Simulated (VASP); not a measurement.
Input of a VASP 6.6.1 run:

Contents of INCAR:

```
  PREC = Accurate
  ENCUT = 520
  EDIFF = 1E-6
  ISMEAR = 1
  SIGMA = 0.1
  LREAL = F
  LASPH = T
  NELM = 120
  ALGO = Normal
  ISIF = 3
  LWAVE = F
  LCHARG = F
  IBRION = 2
  NSW = 90
  EDIFFG = -0.01
  LATTICE_CONSTRAINTS = .FALSE. .FALSE. .TRUE.
  KPAR = 4
```

File KPOINTS:

```
regular mesh
0
Gamma
  19 19 3
```

POSCAR

```
Re
1.0
    2.7416449600      0.0000000000      0.0000000000
   -1.3708224800      2.3743341700      0.0000000000
    0.0000000000      0.0000000000     26.5224349000
Re
12
Direct
    0.0000000000      0.0000000000      0.0000000000
    0.3333330000      0.6666670000      0.0833333300
    0.0000000000      0.0000000000      0.1666666700
    0.3333330000      0.6666670000      0.2500000000
    0.6666670000      0.3333330000      0.3333333300
    0.0000000000      0.0000000000      0.4166666700
    0.6666670000      0.3333330000      0.5000000000
    0.0000000000      0.0000000000      0.5833333300
    0.3333330000      0.6666670000      0.6666666700
    0.6666670000      0.3333330000      0.7500000000
    0.3333330000      0.6666670000      0.8333333300
    0.6666670000      0.3333330000      0.9166666700
```

Potentials or basis: VASP PAW LDA potentials, release 64 (Re).

Launch:

```console
$ cat potpaw_LDA.64/Re/POTCAR > POTCAR
$ mpirun -np 4 vasp_std > vasp.out
```

(1) Predict the relaxed volume.

(2) Estimate the relaxed cell.

(3) Predict the space group after relaxing (to 0.05 Å).

Results:

(1) 14.40 Å³/atom.

(2) a = 2.742 Å, b = 2.742 Å, c = 26.550 Å, α = 90.00°, β = 90.00°, γ = 120.00°.

(3) R-3m (No. 166).

The LDA cell relaxation behind this (12 atoms in its input) took 57 min of wall time on 4 MPI ranks of Intel Xeon Platinum 8488C (Sapphire Rapids). The host was shared with other jobs.

Checking the settings:

There is a warning in the output of the VASP run above:

```
Your highest band is occupied at some k-points! Unless you are
performing a calculation for an insulator or semiconductor, without
unoccupied bands, you have included TOO FEW BANDS!! Please increase
the parameter NBANDS in file INCAR to ensure that the highest band
is unoccupied at all k-points. It is always recommended to include
a few unoccupied bands to accelerate the convergence of
molecular-dynamics runs (even for insulators or semiconductors),
since the presence of unoccupied bands improves wavefunction
prediction and helps to suppress 'band-crossings'.
```

With 50 bands the highest one wasn't always empty. A run without an empty band can't tell whether further states should be occupied, and if they should, its results are off.

The run was repeated with this line in the INCAR, and nothing else changed:

```
NBANDS = 70
```

The warning no longer appears.

|  | first run | second run |
| --- | --- | --- |
| relaxed volume per atom (Å³) | 14.40 | 14.40 |

Here the values hardly move, which could only be known by checking. Both runs hold part of the cell fixed (LATTICE_CONSTRAINTS).

Both runs used VASP 6.6.1, the later one in a build with local bug fixes. The second took 85 min on one core of an Intel Xeon 6975P-C, on a shared host.
